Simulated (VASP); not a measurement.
BTe:

```xyz
2
Lattice="3.4321 0.0000 0.0000 0.0000 3.4321 0.0000 0.0000 0.0000 3.4321" Properties=species:S:1:pos:R:3 pbc="T T T"
B     0.0000    0.0000    0.0000
Te    1.7160    1.7160    1.7160
```

* Program: VASP 6.6.1
* Task: relaxation of cell and atoms
* Functional: PBE
* Potentials or basis: VASP PAW PBE potentials, release 64 (B, Te)
* Cutoff: 500 eV
* k mesh: 6 × 6 × 6
* Occupations: gaussian, width 0.1 eV
* Spin: no spin polarisation

At the start: pressure -8.4 GPa; volume 20.21 Å³/atom.

Where does the relaxation end?

Over 3 steps the energy falls by 105.9 meV/atom and the volume is 16.85 Å³/atom (-16.6 %); space group Pm-3m (No. 221, to 0.1 Å) before and after.

The path:
```
step  energy change (eV)  largest force (eV/Å)  pressure (GPa)  volume (Å³)
   1              0.0000                0.0000           -8.36        40.43
   2             -0.2074                0.0000           -1.80        34.56
   3             -0.2118                0.0000            0.26        33.70
```

Final structure:
```yaml
crystal:
  lattice:
    - [3.23000, 0.00000, 0.00000]
    - [0.00000, 3.23000, 0.00000]
    - [0.00000, 0.00000, 3.23000]
  atoms:
    - { symbol: B, position: [0.00000, 0.00000, 0.00000] }
    - { symbol: Te, position: [0.50000, 0.50000, 0.50000] }
```

Caveat: the volume moved by over 15 % at a fixed basis, so the end points are rough; the highest band isn't always empty, so the run may have too few bands.

Timing: the PBE cell relaxation behind this (2 atoms in its input) took 16 s (wall time) on one MPI rank of Intel Xeon 8481C. The command was `mpirun -np 1 vasp_std > vasp.out`. The host was shared with other jobs, which can slow a run.

Checking the settings:

The output of the VASP run above holds a warning:

```
Your highest band is occupied at some k-points! Unless you are
performing a calculation for an insulator or semiconductor, without
unoccupied bands, you have included TOO FEW BANDS!! Please increase
the parameter NBANDS in file INCAR to ensure that the highest band
is unoccupied at all k-points. It is always recommended to include
a few unoccupied bands to accelerate the convergence of
molecular-dynamics runs (even for insulators or semiconductors),
since the presence of unoccupied bands improves wavefunction
prediction and helps to suppress 'band-crossings'.
```

With 8 bands the highest one wasn't always empty. A run without an empty band can't tell whether further states should be occupied, and if they should, its results are off.

So the calculation was run again with this line in the INCAR, all else as before:

```
NBANDS = 14
```

The warning no longer appears.

|  | first run | second run |
| --- | --- | --- |
| relaxed volume per atom (Å³) | 16.85 | 16.85 |
| relaxed length of the first cell vector (Å) | 3.230 | 3.230 |

Here the values hardly move, which could only be known by checking.

Both runs used VASP 6.6.1, the later one in a build with local bug fixes. The second took 14 s on one core of an Intel Xeon 6975P-C, on a shared host.
